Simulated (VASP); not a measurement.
Wanted: the native input for a VASP 6.6.1 run.

```
Task                            : G0W0 quasiparticle levels
Functional                      : PBEsol
Potentials or basis             : VASP PAW PBE potentials, release 64 (Si_GW)
Cutoff                          : 500 eV
k mesh                          : 4 × 4 × 4
Occupations                     : gaussian, width 0.01 eV
Spin                            : no spin polarisation
Dipole correction               : no
GW scheme                       : G0W0
GW iterations                   : 1
Cutoff of the response function : 100
Frequency points                : 48
Empty bands                     : 92
Further INCAR settings          : ALGO = EVGW0; EDIFF = 1e-08; NBANDS = 96
```

Si:

```xyz
2
Lattice="-0.0205 2.7235 2.7440 2.7235 -0.0205 2.7440 2.7030 2.7030 0.0000" Properties=species:S:1:pos:R:3 pbc="T T T"
Si    0.0000    0.0000   -0.0052
Si    1.3515    1.3515    1.3772
```

The input as run:

POSCAR

```
Si
1.0
   -0.0205123920      2.7234863426      2.7439987347
    2.7234863426     -0.0205123920      2.7439987347
    2.7029739506      2.7029739506      0.0000000000
Si
2
Direct
   -0.0009535334     -0.0009535334      0.0009535334
    0.2509535334      0.2509535334      0.2490464666
```

INCAR.step1

```
ALGO = Normal
EDIFF = 1E-8
ENCUT = 500
GGA = PS
ISMEAR = 0
LASPH = T
LCHARG = F
LREAL = F
LWAVE = T
NELM = 100
PREC = Accurate
SIGMA = 0.01
```

INCAR.step2

```
ALGO = Exact
EDIFF = 1E-8
ENCUT = 500
GGA = PS
ISMEAR = 0
ISTART = 1
LASPH = T
LCHARG = F
LOPTICS = T
LREAL = F
LWAVE = T
NBANDS = 96
NELM = 1
PREC = Accurate
SIGMA = 0.01
```

INCAR.step3

```
ALGO = EVGW0
EDIFF = 1E-8
ENCUT = 500
ENCUTGW = 100.0
GGA = PS
ISMEAR = 0
ISTART = 1
LASPH = T
LCHARG = F
LREAL = F
LWAVE = F
NBANDS = 96
NBANDSGW = 12
NELMGW = 1
NOMEGA = 48
PREC = Accurate
PRECFOCK = Fast
SIGMA = 0.01
```

KPOINTS

```
k-points
0
Gamma
  4 4 4
```

Potentials or basis: VASP PAW PBE potentials, release 64 (Si_GW).

Run with:

```console
$ cat potpaw_PBE.64/Si_GW/POTCAR > POTCAR
$ cp INCAR.step1 INCAR
$ mpirun -np 1 vasp_std > vasp.out
$ cp INCAR.step2 INCAR
$ mpirun -np 1 vasp_std > vasp.out
$ cp INCAR.step3 INCAR
$ mpirun -np 1 vasp_std > vasp.out
```

Results of the run:

| Property | Result |
| --- | --- |
| Quasiparticle gap | 0.95 eV |
| Least direct quasiparticle gap | 2.92 eV |
| Band gap of the starting levels on the mesh | 0.44 eV |
| Least direct gap of the starting levels on the mesh | 2.31 eV |

Caveat: the k points lie up to 0.50 Å⁻¹ apart; screening cutoff and mesh are small and nothing is extrapolated, so the quasiparticle values aren't converged.

Run time: 6.6 min on 1 thread of AMD EPYC 7R13, with other jobs on the host, peak memory 0.53 GiB.

Refining the calculation:

There is a warning in the output of the VASP run above:

```
Automatic setting of frequency mesh for GW failed. Frequency mesh
properly not suitable for determining QP energies. Consider
increasing number of kpoints.
```

The frequency grid, with NOMEGA = 48 and OMEGAMAX left to VASP, is too coarse for a Kohn–Sham gap of 0.44 eV. The warning speaks of k-points, but it appears when OMEGAMAX/NOMEGA is more than about half the Kohn–Sham gap, and a denser frequency grid ends it on the same k mesh.

The run was repeated with these lines in the INCAR, and nothing else changed:

```
NOMEGA = 160
OMEGAMAX = 30
```

The warning no longer appears. A third run, with NOMEGA = 256, tests whether that is enough.

|  | first run | second run | third run |
| --- | --- | --- | --- |
| quasiparticle gap (eV) | 0.95 | 0.94 | 0.94 |
| least direct quasiparticle gap (eV) | 2.92 | 2.91 | 2.91 |

Here the coarse grid did little harm: the three values of the gap lie within 0.01 eV, and those of the direct gap within 0.01 eV. That could only be known by checking. The k mesh, the bands and the response cutoff are unchanged, so this says nothing about their convergence.

All runs used VASP 6.6.1, the later ones in a build with local bug fixes that don't change this comparison. The second took 103 s on one core of an Intel Xeon 6975P-C, on a shared host.
